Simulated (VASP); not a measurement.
Set up this calculation in VASP 6.6.1, as the native input.

```
Task                            : G0W0 quasiparticle levels
Functional                      : LDA
Potentials or basis             : VASP PAW LDA potentials, release 64 (Cd_GW, Te_GW)
Cutoff                          : 500 eV
k mesh                          : 4 × 4 × 4
Occupations                     : gaussian, width 0.01 eV
Spin                            : no spin polarisation
Dipole correction               : no
GW scheme                       : G0W0
GW iterations                   : 1
Cutoff of the response function : 60
Frequency points                : 48
Empty bands                     : 93
Further INCAR settings          : ALGO = EVGW0; EDIFF = 1e-08; NBANDS = 102
```

CdTe:

```
Cd Te
1.0
     0.00000    3.27990    3.27990
     3.27990    0.00000    3.27990
     3.27990    3.27990    0.00000
Cd Te
1 1
Direct
  0.00000 0.00000 0.00000
  0.25000 0.25000 0.25000
```

The input as run:

POSCAR

```
CdTe
1.0
    0.0000000000      3.2799012430      3.2799012430
    3.2799012430      0.0000000000      3.2799012430
    3.2799012430      3.2799012430      0.0000000000
Cd Te
1 1
Direct
    0.0000000000      0.0000000000      0.0000000000
    0.2500000000      0.2500000000      0.2500000000
```

INCAR.step1

```
SYSTEM = CdTe
  PREC = Accurate
  ENCUT = 500
  EDIFF = 1E-8
  ISMEAR = 0
  SIGMA = 0.01
  LREAL = .False.
  LASPH = .True.
  NELM = 100
  ALGO = Normal
  LWAVE = .True.
  LCHARG = .False.
```

INCAR.step2

```
SYSTEM = CdTe
  PREC = Accurate
  ENCUT = 500
  EDIFF = 1E-8
  ISMEAR = 0
  SIGMA = 0.01
  LREAL = .False.
  LASPH = .True.
  NELM = 1
  ALGO = Exact
  LWAVE = .True.
  LCHARG = .False.
  NBANDS = 102
  LOPTICS = .True.
  ISTART = 1
```

INCAR.step3

```
SYSTEM = CdTe
  PREC = Accurate
  ENCUT = 500
  EDIFF = 1E-8
  ISMEAR = 0
  SIGMA = 0.01
  LREAL = .False.
  LASPH = .True.
  ALGO = EVGW0
  LWAVE = .False.
  LCHARG = .False.
  NELMGW = 1
  NBANDS = 102
  ENCUTGW = 60.0
  NOMEGA = 48
  PRECFOCK = Fast
  ISTART = 1
  NBANDSGW = 17
```

KPOINTS

```
Automatic mesh
0
Gamma
  4 4 4
  0 0 0
```

Potentials or basis: VASP PAW LDA potentials, release 64 (Cd_GW, Te_GW).

Command:

```sh
$ cat potpaw_LDA.64/Cd_GW/POTCAR potpaw_LDA.64/Te_GW/POTCAR > POTCAR
$ cp INCAR.step1 INCAR
$ mpirun -np 1 vasp_std > vasp.out
$ cp INCAR.step2 INCAR
$ mpirun -np 1 vasp_std > vasp.out
$ cp INCAR.step3 INCAR
$ mpirun -np 1 vasp_std > vasp.out
```

It gave:

```json
{"Band gap on the k mesh, mean-field level": "0.42 eV, direct", "Quasiparticle gap": "1.13 eV", "Least direct quasiparticle gap": "1.13 eV"}
```

Caveat: screening cutoff and mesh are small and nothing is extrapolated, so the quasiparticle values aren't converged; spin-orbit coupling is left out, which moves the levels of the heavy elements.

Wall time 8.1 min on 1 thread of Intel Xeon 8259CL, with other jobs on the host, peak memory 0.87 GiB.

A second look at the settings:

The output of the VASP run above holds a warning:

```
Automatic setting of frequency mesh for GW failed. Frequency mesh
properly not suitable for determining QP energies. Consider
increasing number of kpoints.
```

The frequency grid, with NOMEGA = 48 and OMEGAMAX left to VASP, is too coarse for a Kohn–Sham gap of 0.42 eV. The warning speaks of k-points, but it appears when OMEGAMAX/NOMEGA is more than about half the Kohn–Sham gap, and a denser frequency grid ends it on the same k mesh.

The run was repeated with these lines in the INCAR, all else as before:

```
NOMEGA = 160
OMEGAMAX = 30
```

The warning no longer appears. A third run, with NOMEGA = 256, tests whether that is enough.

|  | first run | second run | third run |
| --- | --- | --- | --- |
| quasiparticle gap (eV) | 1.13 | 1.13 | 1.11 |

Here the coarse grid did little harm: the three gaps lie within 0.02 eV. That could only be known by checking. The k mesh, the bands and the response cutoff are unchanged, so this says nothing about their convergence.

All runs used VASP 6.6.1, the later ones in a build with local bug fixes that don't change this comparison. The second took 246 s on one core of an Intel Xeon Platinum 8259CL, on a shared host.
